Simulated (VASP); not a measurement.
# Nb3B5 (P-62m) in VASP: a series of runs, part 2 of 2

VASP 6.6.1. The steps go on from the part before.

## Step 3: Relaxation of cell and atoms, PBE

This run uses another cell than the first one, of 9.67 Å³/atom, 0.951 times its volume.

Input file INCAR:

```
SYSTEM = Nb3B5
ALGO = Fast
EDIFF = 1E-5
EDIFFG = -0.03
ENCUT = 520
GGA = PE
IBRION = 2
ISIF = 3
ISMEAR = 0
ISYM = 0
KPAR = 4
LASPH = .TRUE.
LCHARG = .FALSE.
LREAL = Auto
LWAVE = .FALSE.
NELM = 80
NSW = 110
PREC = Normal
SIGMA = 0.15
```

Input file KPOINTS:

```
k-points
0
G
  5 5 7
  0 0 0
```

Input file POSCAR:

```
Nb3B5
1.0
    5.3085917200     -0.0229851500      0.0335307600
   -2.6742015800      4.6149064400      0.0054069200
    0.0199319100      0.0152189800      3.1644028600
Nb B
3 5
Direct
    0.0005717400      0.6877603700      0.0249059300
    0.3327410700      0.3404065900      0.0078777900
    0.6679666700      0.9742319600      0.9978671500
    0.6508358000      0.3204307300      0.4941343900
    0.3470370500      0.6832091500      0.4762477500
    0.9991560000      0.3521023100      0.5034408500
    0.3400419000      0.9983429100      0.4807073300
    0.6612149900      0.6624745900      0.4921125900
```

Potentials or basis: VASP PAW PBE potentials, release 64 (Nb_sv, B).

Run with:

```
> cat potpaw_PBE.64/Nb_sv/POTCAR potpaw_PBE.64/B/POTCAR > POTCAR
> mpirun -np 4 vasp_std > vasp.out
```

OUTCAR:

```text
SYSTEM = Nb3B5
   EDIFF = 1E-5
   EDIFFG = -0.03
   ENCUT = 520
   GGA = PE
   IBRION = 2
   ISIF = 3
   ISMEAR = 0
   ISYM = 0
   LASPH = .TRUE.
   LREAL = Auto
   NELM = 80
   NSW = 110
   PREC = Normal

 ion  position               nearest neighbor table
   1  0.001  0.688  0.025-   7 2.27   8 2.27   6 2.34   5 2.35   4 2.39   7 2.42   6 2.43   8 2.44
                             5 2.52   4 2.55   3 2.86   2 3.00
   2  0.333  0.340  0.008-   8 2.32   5 2.33   4 2.34   8 2.36   4 2.37   7 2.37   6 2.38   6 2.42
                             5 2.45   7 2.49   3 2.92   1 3.00
   3  0.668  0.974  0.998-   5 2.20   8 2.27   8 2.30   5 2.33   7 2.35   6 2.44   7 2.45   4 2.46
                             4 2.47   6 2.49   1 2.86   2 2.92
   4  0.651  0.320  0.494-   7 1.68   6 1.77   8 1.80   2 2.34   2 2.37   1 2.39   3 2.46   3 2.47
                             1 2.55
   5  0.347  0.683  0.476-   7 1.70   8 1.73   6 1.80   3 2.20   2 2.33   3 2.33   1 2.35   2 2.45
                             1 2.52
   6  0.999  0.352  0.503-   4 1.77   5 1.80   1 2.34   2 2.38   2 2.42   1 2.43   3 2.44   3 2.49

   7  0.340  0.998  0.481-   4 1.68   5 1.70   1 2.27   3 2.35   2 2.37   1 2.42   3 2.45   2 2.49

   8  0.661  0.662  0.492-   5 1.73   4 1.80   1 2.27   3 2.27   3 2.30   2 2.32   2 2.36   1 2.44

IMPORTANT INFORMATION: All symmetrisations will be switched off!
NOSYMM: (Re-)initialisation of all symmetry stuff for point group C_1.

----------------------------------------------------------------------------------------

                                     Primitive cell

  volume of cell :      77.3242

  direct lattice vectors                    reciprocal lattice vectors
     5.308591720 -0.022985150  0.033530760     0.188858568  0.109439956 -0.001715925
    -2.674201580  4.614906440  0.005406920     0.000947240  0.217239245 -0.001050764
     0.019931910  0.015218980  3.164402860    -0.002002809 -0.001530842  0.316035367

  length of vectors
     5.308747374  5.333736474  3.164502229     0.218283318  0.217243852  0.316045420

  position of ions in fractional coordinates (direct lattice)
     0.000571740  0.687760370  0.024905930
     0.332741070  0.340406590  0.007877790
     0.667966670  0.974231960  0.997867150
     0.650835800  0.320430730  0.494134390
     0.347037050  0.683209150  0.476247750
     0.999156000  0.352102310  0.503440850
     0.340041900  0.998342910  0.480707330
     0.661214990  0.662474590  0.492112590
[... 131 lines left out ...]
  ---------------------------------------------------
  free energy    TOTEN  =       -69.04059419 eV

  energy without entropy =      -69.02078909  energy(sigma->0) =      -69.03069164

------------------------ aborting loop because EDIFF is reached ----------------------------------------

  FORCE on cell =-STRESS in cart. coord.  units (eV):
  Direction    XX          YY          ZZ          XY          YZ          ZX
  --------------------------------------------------------------------------------------
  -------------------------------------------------------------------------------------
  Total        8.4988487      9.6709128      8.0891412      1.2463114     -1.1801419     -1.5093181
  in kB      176.0982945    200.3837600    167.6090514     25.8238866    -24.4528385    -31.2734528
  external PRESSURE =     181.3637020 kB  Pullay stress =       0.0000000 kB
[... 29 lines left out ...]
--------------------------------------- Ionic step        2  -------------------------------------------

 number of electron      54.0000000 magnetization

 E-fermi :   9.5918     XC(G=0): -12.2943

 val. band max:        9.5695107762   @ k =   0.4000  -0.0000   0.1429
 cond. band min:       9.5922336397   @ k =   0.4000  -0.4000   0.1429
 fundamental gap:      0.0227228634
 Fermi energy:         9.5917890698

 k-point     1 :       0.0000    0.0000    0.0000
  band No.  band energies     occupation
      1     -45.5665      2.00000
      2     -45.5140      2.00000
      3     -45.4959      2.00000
      4     -21.7658      2.00000
      5     -21.7437      2.00000
      6     -21.6986      2.00000
[... 908 lines left out ...]
  FREE ENERGIE OF THE ION-ELECTRON SYSTEM (eV)
  ---------------------------------------------------
  free  energy   TOTEN  =       -69.7569687239 eV

  energy  without entropy=      -69.7384778803  energy(sigma->0) =      -69.74772330

[... ionic steps 4 to 8 ...]

--------------------------------------- Ionic step        9  -------------------------------------------

 number of electron      54.0000005 magnetization

------------------------ aborting loop because EDIFF is reached ----------------------------------------
[... 79 lines left out ...]
--------------------------------------- Ionic step       11  -------------------------------------------

 number of electron      54.0000004 magnetization

 Free energy of the ion-electron system (eV)
  ---------------------------------------------------
  ext. energy  EPLUGINS =         0.00000000
  ---------------------------------------------------
  free energy    TOTEN  =       -69.88953218 eV

  energy without entropy =      -69.86930511  energy(sigma->0) =      -69.87941865

 E-fermi :  10.8775     XC(G=0): -12.7943

 val. band max:       10.8268838055   @ k =  -0.0000  -0.0000   0.4286
 cond. band min:      11.0722310082   @ k =   0.2000   0.2000   0.0000
 fundamental gap:      0.2453472027
 Fermi energy:        10.8774643294

 k-point     1 :       0.0000    0.0000    0.0000
  band No.  band energies     occupation
      1     -44.0681      2.00000
      2     -43.9763      2.00000
      3     -43.9762      2.00000
      4     -20.3475      2.00000
      5     -20.3275      2.00000
      6     -20.3272      2.00000
[... 866 lines left out ...]
  FREE ENERGIE OF THE ION-ELECTRON SYSTEM (eV)
  ---------------------------------------------------
  free  energy   TOTEN  =       -69.8895321831 eV

  energy  without entropy=      -69.8693051119  energy(sigma->0) =      -69.87941865

 reached required accuracy - stopping structural energy minimisation
```

OSZICAR:

```text
N       E                     dE             d eps       ncg     rms          rms(c)
DAV:   1     0.589092375086E+03    0.58909E+03   -0.29604E+04  5632   0.175E+03
DAV:   2    -0.268170951618E+02   -0.61591E+03   -0.60833E+03  6896   0.669E+02
DAV:   3    -0.761743417760E+02   -0.49357E+02   -0.48949E+02  9984   0.142E+02
[... 156 lines left out ...]
RMM:   2    -0.698895010722E+02    0.98412E-03   -0.79226E-03  7766   0.874E-01    0.942E-02
RMM:   3    -0.698895296945E+02   -0.28622E-04   -0.33156E-03  8292   0.458E-01    0.522E-02
RMM:   4    -0.698895373447E+02   -0.76502E-05   -0.48665E-04  8267   0.172E-01    0.326E-02
RMM:   5    -0.698895370996E+02    0.24503E-06   -0.27921E-04  8139   0.126E-01    0.173E-02
RMM:   6    -0.698895321831E+02    0.49165E-05   -0.87751E-05  7525   0.677E-02
  11 F= -.69889532E+02 E0= -.69879419E+02  d E =-.494139E-03
```

Run time: 11 min. Hardware: 4 MPI ranks of AMD EPYC 7R43 (Zen 3), shared host; peak memory 0.21 GiB.

What came out:

* Free energy: -69.8895 eV
* Relaxed volume: 10.17 Å³/atom
* Relaxed cell: a = 5.409 Å, b = 5.408 Å, c = 3.211 Å, α = 89.99°, β = 90.01°, γ = 120.00°
* Space group after relaxing (to 0.05 Å): P-62m (No. 189)
* Energy gained by relaxing: 106.1 meV/atom
* Ionic steps: 11
* Pressure after relaxing: -0.1 GPa
* Largest force after relaxing: 0.023 eV/Å
* Band gap on the k mesh: none (metal or under the smearing width)

Forces in eV/Å, atoms in the order of the input:
```
Nb   0.008 -0.010 -0.011
Nb   0.007  0.008 -0.006
Nb  -0.008  0.008 -0.007
B    0.000 -0.009  0.007
B   -0.007 -0.016  0.000
B   -0.010  0.001  0.005
B    0.005  0.020  0.010
B    0.007 -0.003  0.002
```

Step by step:
```csv
step,energy change (eV),largest force (eV/Å),pressure (GPa),volume (Å³)
1,0.0000,3.9478,18.14,77.32
2,-0.0527,1.1860,-22.52,90.21
3,-0.7164,0.8546,-6.25,83.35
4,-0.7172,0.9092,-5.53,83.15
5,-0.8246,0.4123,2.86,80.50
6,-0.8297,0.3316,1.35,80.95
7,-0.8455,0.1612,-0.44,81.45
8,-0.8457,0.1499,-0.57,81.50
9,-0.8484,0.0561,0.30,81.20
10,-0.8484,0.0568,0.32,81.19
11,-0.8489,0.0232,-0.09,81.34
```

Final structure:
```yaml
crystal:
  lattice:
    - [5.40904, 0.00019, -0.00034]
    - [-2.70427, 4.68347, 0.00037]
    - [-0.00022, 0.00022, 3.21076]
  atoms:
    - { symbol: Nb, position: [0.99989, 0.67839, 0.99723] }
    - { symbol: Nb, position: [0.32387, 0.32624, 0.99723] }
    - { symbol: Nb, position: [0.67597, 0.00237, 0.99728] }
    - { symbol: B, position: [0.66666, 0.33577, 0.49703] }
    - { symbol: B, position: [0.33342, 0.66920, 0.49722] }
    - { symbol: B, position: [0.00006, 0.34713, 0.49716] }
    - { symbol: B, position: [0.34459, 0.00223, 0.49694] }
    - { symbol: B, position: [0.65511, 0.65763, 0.49720] }
```

The «fundamental gap» in VASP's log is the distance between the sampled levels on either side of the Fermi energy, which even a metal has on a finite mesh.

Refining the calculation:

There is a warning in the output of one of the VASP runs behind these results (Nb3B5, PBE, 5×5×7 mesh):

```
You have a (more or less) 'small supercell' and for smaller cells
it is recommended to use the reciprocal-space projection scheme!
The real-space optimization is not efficient for small cells and it
is also less accurate ...
Therefore, set LREAL=.FALSE. in the INCAR file.
```

LREAL = Auto evaluates the projectors on a real-space grid. That approximation is meant to save time in large cells, and LREAL = .FALSE. avoids its error.

The run was repeated with this line in the INCAR, and nothing else changed:

```
LREAL = .FALSE.
```

The warning no longer appears.

|  | first run | second run |
| --- | --- | --- |
| energy per atom, σ → 0 (eV) | -8.7349 | -8.7348 |
| relaxed volume per atom (Å³) | 10.17 | 10.17 |
| relaxed length of the first cell vector (Å) | 5.409 | 5.410 |
| relaxed length of the second cell vector (Å) | 5.408 | 5.408 |
| relaxed length of the third cell vector (Å) | 3.211 | 3.211 |

Here the values hardly move, which could only be known by checking.

Both runs used VASP 6.6.1, the later one in a build with local bug fixes. The second took 20 min on one core of an Intel Xeon Platinum 8375C, on a shared host.
